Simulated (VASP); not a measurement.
# Mg9O8 (a cell with a defect) in VASP: a series of runs

Runs on Mg9O8 (a cell with a defect). Level: PBE. Tasks: single point.

Program: VASP 6.6.1. These are calculated values, not measurements. Logs are shortened: lines on timing, memory, paths and dates and some standing lists are left out, and cuts for length are marked.

## Step 1: The cell of the first run

The cell holds a defect, 17 atoms: a = 5.694 Å, b = 5.694 Å, c = 5.694 Å, α = 60.00°, β = 60.00°, γ = 60.00°.

## Step 2: Single point, PBE

Input file INCAR:

```
SYSTEM = Mg9O8
PREC = Accurate
ENCUT = 520
EDIFF = 1E-6
ISMEAR = 0
SIGMA = 0.05
LREAL = Auto
LASPH = .True.
NELM = 100
ALGO = Normal
ISIF = 2
LWAVE = .False.
LCHARG = .False.
GGA = PE
NBANDS = 47
```

Input file KPOINTS:

```
regular mesh
0
Gamma
  2 2 2
  0 0 0
```

Input file POSCAR:

```
Mg9O8
1.0
    0.0000000000      4.0260000000      4.0260000000
    4.0260000000      0.0000000000      4.0260000000
    4.0260000000      4.0260000000      0.0000000000
Mg O
9 8
Direct
    0.0007779434     -0.0155178838      0.0143397914
    0.0408107303     -0.0259212618      0.5004453552
    0.0102193244      0.4936679086     -0.0031475410
   -0.0000545206      0.4898841282      0.5122730999
    0.4780301788      0.0003508445      0.0449834824
    0.4853938152     -0.0262425484      0.5009658470
    0.5003397914      0.4938686041     -0.0029796324
    0.4815977397      0.6114280924      0.4260224789
    0.5972239195      0.1925537755      0.6135366369
    0.2421265524      0.2578900894      0.2591970939
    0.2270291853      0.2159623696      0.7821896423
    0.2351733731      0.7515789866      0.2390951316
    0.2386381023      0.7494073522      0.7742071535
    0.7654077248      0.2357318679      0.2353558122
    0.7755694237      0.2170475658      0.7813344511
    0.7751592151      0.7509629906      0.2399461003
    0.7403277447      0.7687373323      0.7518212866
```

Potentials or basis: VASP PAW PBE potentials, release 64 (Mg, O).

Command:

```
$ cat potpaw_PBE.64/Mg/POTCAR potpaw_PBE.64/O/POTCAR > POTCAR
$ mpirun -np 1 vasp_std > vasp.out
```

OUTCAR:

```text
SYSTEM = Mg9O8
   PREC = Accurate
   ENCUT = 520
   EDIFF = 1E-6
   ISMEAR = 0
   LREAL = Auto
   LASPH = .True.
   NELM = 100
   ISIF = 2
   GGA = PE

 ion  position               nearest neighbor table
   1  0.001  0.984  0.014-  11 1.84  15 1.85  16 1.85  12 1.85  14 1.90  13 1.91   3 2.82   7 2.82
                             4 2.83   6 2.85   2 2.85   5 2.85   5 2.86   2 2.86   6 2.86   4 2.87
   2  0.041  0.974  0.500-  13 1.91  10 1.97  12 1.97  17 2.05   9 2.09  15 2.11  14 2.18   8 2.32
                             6 2.53   5 2.54   3 2.78   4 2.85   1 2.85   1 2.86   4 2.86   3 2.92
   3  0.010  0.494  0.997-  13 1.95  10 1.99  11 2.00  16 2.02  14 2.03  17 2.08   5 2.75   8 2.78
                             2 2.78   7 2.79   4 2.80   1 2.82   1 2.88   4 2.90   7 2.90   2 2.92
   4  1.000  0.490  0.512-  10 1.95  12 2.01  16 2.01  11 2.01  15 2.01  17 2.09   3 2.80   7 2.80
                             1 2.83   2 2.85   6 2.85   6 2.86   2 2.86   1 2.87   7 2.89   3 2.90
   5  0.478  0.000  0.045-  10 1.90  12 2.00  16 2.00   9 2.02  11 2.08  15 2.08  17 2.12   8 2.19
                             2 2.54   6 2.54   3 2.75   7 2.75   1 2.85   1 2.86   7 2.97   3 2.97
   6  0.485  0.974  0.501-  13 1.91  10 1.97  16 1.97  17 2.05   9 2.09  11 2.11  14 2.18   8 2.32
                             2 2.53   5 2.54   7 2.78   1 2.85   4 2.85   4 2.86   1 2.86   7 2.92
   7  0.500  0.494  0.997-  13 1.96  10 1.99  15 2.00  12 2.01  14 2.03  17 2.08   5 2.75   8 2.78
                             6 2.78   3 2.79   4 2.80   1 2.82   1 2.88   4 2.89   3 2.90   6 2.92
   8  0.482  0.611  0.426-  12 1.81  16 1.81   9 1.96  13 2.05   5 2.19   2 2.32   6 2.32  14 2.34
                            15 2.65  11 2.65   7 2.78   3 2.78   4 2.91   4 2.91   3 3.02   7 3.02
   9  0.597  0.193  0.614-  11 1.79  15 1.79  14 1.80   8 1.96  17 1.97   5 2.02   6 2.09   2 2.09
                             3 3.10   7 3.10   4 3.16   4 3.17   7 3.25   3 3.25   1 3.42   1 3.42
  10  0.242  0.258  0.259-   5 1.90   4 1.95   6 1.97   2 1.97   7 1.99   3 1.99
  11  0.227  0.216  0.782-   9 1.79   1 1.84   3 2.00   4 2.01   5 2.08   6 2.11   8 2.65
  12  0.235  0.752  0.239-   8 1.81   1 1.85   2 1.97   5 2.00   4 2.01   7 2.01
  13  0.239  0.749  0.774-   6 1.91   2 1.91   1 1.91   3 1.95   7 1.96   8 2.05
  14  0.765  0.236  0.235-   9 1.80   1 1.90   3 2.03   7 2.03   2 2.18   6 2.18   8 2.34
  15  0.776  0.217  0.781-   9 1.79   1 1.85   7 2.00   4 2.01   5 2.08   2 2.11   8 2.65
  16  0.775  0.751  0.240-   8 1.81   1 1.85   6 1.97   5 2.00   4 2.01   3 2.02
  17  0.740  0.769  0.752-   9 1.97   2 2.05   6 2.05   7 2.08   3 2.08   4 2.09   5 2.12

  LATTYP: Found a face centered cubic cell.
 ALAT       =     8.0520000000

  Lattice vectors:

 A1 = (   0.0000000000,   4.0260000000,   4.0260000000)
 A2 = (   4.0260000000,   0.0000000000,   4.0260000000)
 A3 = (   4.0260000000,   4.0260000000,   0.0000000000)

Analysis of symmetry for initial positions (statically):
=====================================================================
 Subroutine PRICEL returns:
 Original cell was already a primitive cell.

 Routine SETGRP: Setting up the symmetry group for a
 face centered cubic supercell.

 Subroutine GETGRP returns: Found  1 space group operations
 (whereof  1 operations were pure point group operations)
 out of a pool of 48 trial point group operations.

The static configuration has the point symmetry C_1 .

Analysis of symmetry for dynamics (positions and initial velocities):
=====================================================================
 Subroutine PRICEL returns:
 Original cell was already a primitive cell.

 Routine SETGRP: Setting up the symmetry group for a
 face centered cubic supercell.

 Subroutine GETGRP returns: Found  1 space group operations
 (whereof  1 operations were pure point group operations)
 out of a pool of 48 trial point group operations.

The dynamic configuration has the point symmetry C_1 .

 Subroutine INISYM returns: Found  1 space group operations
 (whereof  1 operations are pure point group operations),
 and found     1 'primitive' translations

----------------------------------------------------------------------------------------

                                     Primitive cell

  volume of cell :     130.5123

  direct lattice vectors                    reciprocal lattice vectors
     0.000000000  4.026000000  4.026000000    -0.124192747  0.124192747  0.124192747
     4.026000000  0.000000000  4.026000000     0.124192747 -0.124192747  0.124192747
     4.026000000  4.026000000  0.000000000     0.124192747  0.124192747 -0.124192747

  length of vectors
     5.693623802  5.693623802  5.693623802     0.215108148  0.215108148  0.215108148

  position of ions in fractional coordinates (direct lattice)
[... 50 lines left out ...]
     0.062096374 -0.062096374  0.062096374     0.000000000  0.500000000  0.000000000
     0.062096374  0.062096374 -0.062096374     0.000000000  0.000000000  0.500000000

  Length of vectors
     0.107554074  0.107554074  0.107554074

  Shift w.r.t. Gamma in fractional coordinates (k-lattice)
     0.000000000  0.000000000  0.000000000

 Subroutine IBZKPT returns following result:
 ===========================================

 Found      8 irreducible k-points:

 Following reciprocal coordinates:
            Coordinates               Weight
  0.000000  0.000000  0.000000      1.000000
  0.500000  0.000000  0.000000      1.000000
  0.000000  0.500000  0.000000      1.000000
  0.000000  0.000000  0.500000      1.000000
  0.500000  0.500000  0.500000      1.000000
  0.500000  0.500000  0.000000      1.000000
  0.000000  0.500000  0.500000      1.000000
  0.500000  0.000000  0.500000      1.000000
   k-points           NKPTS =      8   k-points in BZ     NKDIM =      8   number of bands    NBANDS=     47
   number of dos      NEDOS =    301   number of ions     NIONS =     17
   total plane-waves  NPLWV =  74088
   dimension x,y,z NGX =    42 NGY =   42 NGZ =   42
   dimension x,y,z NGXF=    84 NGYF=   84 NGZF=   84
   ions per type =               9   8
   NGX,Y,Z   is equivalent  to a cutoff of  12.26, 12.26, 12.26 a.u.
   NGXF,Y,Z  is equivalent  to a cutoff of  24.53, 24.53, 24.53 a.u.
 SYSTEM =  Mg9O8
   PREC   = accura    normal or accurate (medium, high low for compatibility)
   ISTART =      0    job   : 0-new  1-cont  2-samecut
   ICHARG =      2    charge: 1-file 2-atom 10-const
   ISPIN  =      1    spin polarized calculation?
   LNONCOLLINEAR =      F non collinear calculations
   LSORBIT =      F    spin-orbit coupling
   LASPH  =      T    aspherical Exc in radial PAW
   ENCUT  =  520.0 eV  38.22 Ry    6.18 a.u.  10.59 10.59 10.59*2*pi/ulx,y,z
   NELM   =    100;   NELMIN=  2; NELMDL= -5     # of ELM steps
   EDIFF  = 0.1E-05   stopping-criterion for ELM
   LREAL  =      T    real-space projection
   EDIFFG = 0.1E-04   stopping-criterion for IOM
   NSW    =      0    number of steps for IOM
   IBRION =     -1    ionic relax: 0-MD 1-quasi-New 2-CG
   NFREE  =      0    steps in history (QN), initial steepest desc. (CG)
   ISIF   =      2    stress and relaxation
   ISYM   =      2    0-nonsym 1-usesym 2-fastsym
   POTIM  = 0.5000    time-step for ionic-motion
   TEBEG  =    0.0;   TEEND  =   0.0 temperature during run
   PSTRESS=    0.0 pullay stress
   NELECT =      66.0000    total number of electrons
   NUPDOWN=      -1.0000    fix difference up-down
   EMIN   =  10.00;   EMAX   =-10.00  energy-range for DOS
   EFERMI =   0.00;   METHOD = LEGACY
   ISMEAR =     0;   SIGMA  =   0.05  broadening in eV -4-tet -1-fermi 0-gaus
   EFERMI_NEDOS =   21; number of points for ismear=-14 and -15
   IALGO  =     38    algorithm
   IMIX   =      4    mixing-type and parameters
     AMIX     =   0.40;   BMIX     =  1.00
     AMIX_MAG =   1.60;   BMIX_MAG =  1.00
  volume/ion in A,a.u.               =       7.68        51.81
  Fermi-wavevector in a.u.,A,eV,Ry     =   1.304285  2.464741 23.145665  1.701158
  Thomas-Fermi vector in A             =   2.435231
   LORBIT       =      0    0 simple, 1 ext, 2 COOP (PROOUT), +10 PAW based schemes
   GGA     = PE    functional components
   LHFCALC =     F    Hartree Fock is set to
   AEXX    =    0.0000 exact exchange contribution
   IVDW    =     0    specifies the selected vdW correction
   LEPSILON=     F    determine dielectric tensor
   LRPA    =     F    only Hartree local field effects (RPA)
 non-spin polarized calculation
 Gauss-broadening in eV      SIGMA  =   0.05
  energy-cutoff  :      520.00
  volume of cell :      130.51
 maximum number of plane-waves:      3527
   NGX = 21   NGY = 21   NGZ = 21

 number of electron      66.0000006 magnetization

 Free energy of the ion-electron system (eV)
  ---------------------------------------------------
  ext. energy  EPLUGINS =         0.00000000
  ---------------------------------------------------
  free energy    TOTEN  =       -74.20598485 eV

  energy without entropy =      -74.19650399  energy(sigma->0) =      -74.20124442

 E-fermi :  12.3161     XC(G=0): -12.1066

 val. band max:       12.2936216370   @ k =   0.5000   0.5000   0.0000
 cond. band min:      12.3161275455   @ k =   0.0000   0.5000   0.5000
 fundamental gap:      0.0225059084
 Fermi energy:        12.3161130295

 k-point     1 :       0.0000    0.0000    0.0000
  band No.  band energies     occupation
      1     -13.3642      2.00000
      2     -11.9676      2.00000
      3     -11.5798      2.00000
      4     -11.5715      2.00000
      5     -11.4964      2.00000
      6     -11.4282      2.00000
[... 373 lines left out ...]
     44      17.1458      0.00000
     45      17.5375      0.00000
 [bands above 45 left out]

------------------------ aborting loop because EDIFF is reached ----------------------------------------

  FORCE on cell =-STRESS in cart. coord.  units (eV):
  Direction    XX          YY          ZZ          XY          YZ          ZX
  --------------------------------------------------------------------------------------
  -------------------------------------------------------------------------------------
  Total       66.0677545     74.0053465     74.2367917     -2.1061314     -4.0380021      2.1137138
  in kB      811.0522275    908.4946447    911.3358810    -25.8550112    -49.5707868     25.9480938
  external PRESSURE =     876.9609177 kB  Pullay stress =       0.0000000 kB

 VOLUME and BASIS-vectors are now :
 -----------------------------------------------------------------------------
  energy-cutoff  :      520.00
  volume of cell :      130.51
      direct lattice vectors                 reciprocal lattice vectors
     0.000000000  4.026000000  4.026000000    -0.124192747  0.124192747  0.124192747
     4.026000000  0.000000000  4.026000000     0.124192747 -0.124192747  0.124192747
     4.026000000  4.026000000  0.000000000     0.124192747  0.124192747 -0.124192747

 POSITION                                       TOTAL-FORCE (eV/Angst)
 -----------------------------------------------------------------------------------
      4.02126      0.06086      3.96666        -0.173763      0.043213     -0.042458
      5.93643      2.17910      4.08595         0.087476     -0.222928      0.147787
      6.00083      4.05447      2.02865         0.085576     -0.026668     -0.129388
      4.03469      6.08819      5.99805        -0.017542     -0.022098      0.021581
      0.18252      2.10565      1.92596        -0.146025      0.006622     -0.009469
      5.93724      3.97108      5.87454         0.085324     -0.147441      0.230836
[... 9 lines left out ...]
      3.98940      4.08681      6.14417        -0.035612     -0.018499     -0.046733
      6.12177      6.00739      6.07550        -0.086335     -0.043777      0.046050
 -----------------------------------------------------------------------------------
    total drift:                                0.004181     -0.000692      0.003085

  FREE ENERGIE OF THE ION-ELECTRON SYSTEM (eV)
  ---------------------------------------------------
  free  energy   TOTEN  =       -74.2059848546 eV

  energy  without entropy=      -74.1965039879  energy(sigma->0) =      -74.20124442
```

Run time: 1.7 min. Hardware: 1 thread of Intel Xeon Platinum 8375C at 2.90GHz (Ice Lake), shared host; peak memory 0.26 GiB.

Results:

```
Free energy            : -74.2060 eV
Pressure               : 87.7 GPa
Largest force          : 1.004 eV/Å
Band gap on the k mesh : zero (band 33 reaches 12.32 eV, above the bottom of band 34 at 12.04 eV)
```

Forces in eV/Å, atoms in the order of the input:
```
Mg  -0.174  0.043 -0.042
Mg   0.087 -0.223  0.148
Mg   0.086 -0.027 -0.129
Mg  -0.018 -0.022  0.022
Mg  -0.146  0.007 -0.009
Mg   0.085 -0.147  0.231
Mg   0.089  0.134  0.026
Mg   0.804  0.425 -0.426
Mg  -0.116 -0.014  0.004
O   -0.009 -0.090  0.088
O   -0.025 -0.039 -0.009
O   -0.029  0.054  0.012
O   -0.327 -0.058  0.063
O   -0.158  0.006 -0.014
O   -0.027  0.014  0.038
O   -0.036 -0.018 -0.047
O   -0.086 -0.044  0.046
```

Stress tensor (GPa, compression positive):
```
81.11 -2.59  2.59
-2.59 90.85 -4.96
 2.59 -4.96 91.13
```

Caveat: the k points lie up to 0.68 Å⁻¹ apart.

## Step 3: Single point, PBE

INCAR: that of step 2 with these lines changed.

```diff
@@ -8,3 +8,3 @@
 LASPH = .True.
-NELM = 100
+NELM = 120
 ALGO = Normal
@@ -14,2 +14,3 @@
 GGA = PE
-NBANDS = 47
+NBANDS = 83
+GGA_COMPAT = .False.
```

Input file KPOINTS:

```
Automatic mesh
0
Gamma
  2 2 2
  0 0 0
```

Input file POSCAR:

```
Mg9O8
1.0
    0.0000000000      4.0260000000      4.0260000000
    4.0260000000      0.0000000000      4.0260000000
    4.0260000000      4.0260000000      0.0000000000
Mg O
9 8
Direct
   -0.0143658718     -0.0021579732      0.0333787879
    0.0167896175     -0.0347523597      0.5319095877
    0.0426753602      0.4930712866     -0.0117307501
   -0.0078653751      0.4912632886      0.5256512668
    0.4645869349      0.0254547938      0.0471979632
    0.4879309488     -0.0348541977      0.5318214108
    0.4779171634      0.4928784153     -0.0113319672
    0.5835810979      0.5981024590      0.2373553154
    0.5188483607      0.3344035022      0.6300262047
    0.2336811972      0.2468451316      0.2873237705
    0.2215304272      0.2153384252      0.7919504471
    0.2183722057      0.7608401639      0.2558746895
    0.2150814704      0.7760365127      0.7957719821
    0.7494380278      0.2163334575      0.2859280924
    0.7730126677      0.2147742176      0.7925029806
    0.7669877049      0.7616059364      0.2552604322
    0.7296803279      0.7371780924      0.8053415301
```

Potentials or basis: VASP PAW PBE potentials, release 64 (Mg_sv, O).

Command:

```
$ cat potpaw_PBE.64/Mg_sv/POTCAR potpaw_PBE.64/O/POTCAR > POTCAR
$ mpirun -np 1 vasp_std > vasp.out
```

Wall time 2.5 min (1 thread of Intel Xeon 6975P-C (Granite Rapids), shared host); peak memory 0.27 GiB.

The run converged. Its results:

```
Free energy            : -73.4370 eV
Largest force          : 0.318 eV/Å
Band gap on the k mesh : 0.09 eV
```

Forces on the atoms (eV/Å):
```
Mg   0.035  0.007 -0.011
Mg   0.049 -0.054 -0.044
Mg  -0.010  0.044 -0.001
Mg   0.018  0.008 -0.010
Mg  -0.027 -0.015  0.011
Mg   0.050  0.043  0.052
Mg  -0.013 -0.001 -0.042
Mg  -0.260 -0.117  0.109
Mg   0.260 -0.125  0.132
O    0.038  0.034 -0.033
O   -0.054 -0.005 -0.024
O   -0.002  0.006 -0.021
O    0.011 -0.020  0.025
O    0.004  0.091 -0.084
O   -0.056  0.021  0.008
O   -0.007  0.027 -0.012
O   -0.038  0.056 -0.056
```

Levels at points of the mesh, in eV from the valence-band top:
| k point | band 67 | band 68 | band 69 | band 70 | band 71 | band 72 |
| --- | --- | --- | --- | --- | --- | --- |
| (0.00, 0.00, 0.00) | -7.00 | -6.69 | -1.93 | 0.09 | 0.36 | 0.83 |
| (0.50, 0.00, 0.00) | -7.15 | -6.93 | -0.45 | 0.39 | 1.16 | 1.73 |
| (0.00, 0.50, 0.00) | -7.21 | -6.88 | -0.34 | 0.36 | 1.47 | 1.88 |
| (0.00, 0.00, 0.50) | -7.27 | -6.94 | -0.41 | 0.27 | 1.54 | 1.80 |
| (0.50, 0.50, 0.50) | -7.15 | -6.93 | -0.45 | 0.40 | 1.15 | 1.72 |
| (0.50, 0.50, 0.00) | -7.38 | -7.00 | -0.09 | 1.02 | 1.78 | 2.29 |
| (0.00, 0.50, 0.50) | -7.51 | -7.43 | 0.00 | 1.09 | 1.57 | 2.24 |
| (0.50, 0.00, 0.50) | -7.38 | -7.00 | -0.09 | 1.03 | 1.77 | 2.27 |

Caveat: the k points lie up to 0.68 Å⁻¹ apart; the cutoff is under 1.25 times the usual one of these potentials, so pressure, stress and relaxed cells hold a basis-set (Pulay) error.

## Step 4: Single point, PBE

Input file INCAR:

```
  ALGO = Normal
  EDIFF = 1E-6
  ENCUT = 520
  GGA = PE
  GGA_COMPAT = F
  ISIF = 2
  ISMEAR = 0
  LASPH = T
  LCHARG = F
  LREAL = Auto
  LWAVE = F
  NBANDS = 83
  NELM = 120
  PREC = Accurate
  SIGMA = 0.05
```

Input file KPOINTS:

```
k-points
0
Gamma
  2 2 2
```

Input file POSCAR:

```
Mg9O8
1.0
    0.0000000000      4.0260000000      4.0260000000
    4.0260000000      0.0000000000      4.0260000000
    4.0260000000      4.0260000000      0.0000000000
Mg O
9 8
Direct
   -0.0105638351     -0.0008996523      0.0222839046
    0.0463450075     -0.0468030303      0.5181179831
    0.0230606061      0.4972245405     -0.0109607551
   -0.0022501242      0.4908892201      0.5165101838
    0.4689546696      0.0146677844      0.0493428962
    0.4831774714     -0.0471675360      0.5187952062
    0.4918607799      0.4975917784     -0.0108717089
    0.5277819175      0.5962642822      0.3489716841
    0.5845806011      0.2088508445      0.6224057377
    0.2385792350      0.2520091903      0.2726584699
    0.2222262792      0.2203286140      0.7875091903
    0.2250403626      0.7590736463      0.2394745405
    0.2190386239      0.7621352459      0.8006141331
    0.7554166667      0.2499159215      0.2417557129
    0.7710692996      0.2217305017      0.7862059116
    0.7776886488      0.7581662941      0.2408746895
    0.7331340040      0.7710696721      0.7641138847
```

Command:

```
$ cat potpaw_PBE.64/Mg_sv/POTCAR potpaw_PBE.64/O/POTCAR > POTCAR
$ mpirun -np 1 vasp_std > vasp.out
```

Wall time 3 min (1 thread of Intel Xeon Platinum 8259CL at 2.50GHz (Skylake/Cascade Lake), shared host); peak memory 0.27 GiB.

The run converged. Its results:

```
Free energy            : -73.4082 eV
Largest force          : 0.336 eV/Å
Band gap on the k mesh : 0.15 eV
```

Forces on the atoms (eV/Å):
```
Mg   0.042 -0.001  0.016
Mg  -0.002  0.008  0.036
Mg   0.044 -0.042 -0.044
Mg   0.019 -0.012  0.006
Mg  -0.030  0.007 -0.005
Mg  -0.010 -0.037 -0.008
Mg   0.039  0.044  0.042
Mg   0.274  0.144 -0.129
Mg  -0.249  0.136 -0.117
O    0.026 -0.027  0.029
O   -0.011 -0.034  0.010
O   -0.055 -0.037 -0.007
O    0.017  0.028 -0.023
O   -0.001 -0.089  0.080
O   -0.012 -0.019  0.020
O   -0.060 -0.004  0.029
O   -0.032 -0.065  0.064
```

Levels at points of the mesh, in eV from the valence-band top:
```csv
k point,band 67,band 68,band 69,band 70,band 71,band 72
"(0.00, 0.00, 0.00)",-6.94,-6.62,-1.91,0.15,0.41,0.86
"(0.50, 0.00, 0.00)",-7.09,-6.86,-0.44,0.43,1.22,1.75
"(0.00, 0.50, 0.00)",-7.21,-6.87,-0.40,0.31,1.57,1.83
"(0.00, 0.00, 0.50)",-7.16,-6.81,-0.32,0.41,1.51,1.90
"(0.50, 0.50, 0.50)",-7.10,-6.87,-0.44,0.43,1.23,1.75
"(0.50, 0.50, 0.00)",-7.32,-6.93,-0.08,1.07,1.82,2.33
"(0.00, 0.50, 0.50)",-7.45,-7.38,0.00,1.14,1.60,2.27
"(0.50, 0.00, 0.50)",-7.32,-6.93,-0.08,1.08,1.82,2.31
```

Caveat: the k points lie up to 0.68 Å⁻¹ apart; the cutoff is under 1.25 times the usual one of these potentials, so pressure, stress and relaxed cells hold a basis-set (Pulay) error.

(Part 1 of 2 ends here.)

The «fundamental gap» in VASP's log is the distance between the sampled levels on either side of the Fermi energy, which even a metal has on a finite mesh.

Refining the calculation:

A setting needs another look in some of the VASP runs behind these results. With these potentials the plane-wave cutoff is too low for an accurate stress. An incomplete basis shows most in the stress, where it acts as a false pressure (Pulay stress), and so also in a relaxed cell. The usual choice for stresses is about 1.3 times the largest ENMAX.

Each run in the table below was done again with the change shown and all else as before. No other runs are compared here.

| run | change | quantity | first run | second run |
| --- | --- | --- | --- | --- |
| step 4: Mg9O8, PBE, 2×2×2 mesh, Mg_sv | ENCUT 520 → 650 | largest force on an atom, counting any that are held fixed (eV/Å) | 0.336 | 0.332 |
| step 3: Mg9O8, PBE, 2×2×2 mesh, Mg_sv | ENCUT 520 → 650 | largest force on an atom, counting any that are held fixed (eV/Å) | 0.318 | 0.318 |

The values in the table hardly move, which could only be known by checking.

All runs used VASP 6.6.1, the later ones in a build with local bug fixes that don't change this comparison. The second runs took 155 s to 164 s each on one core of an Intel Xeon, on a shared host.
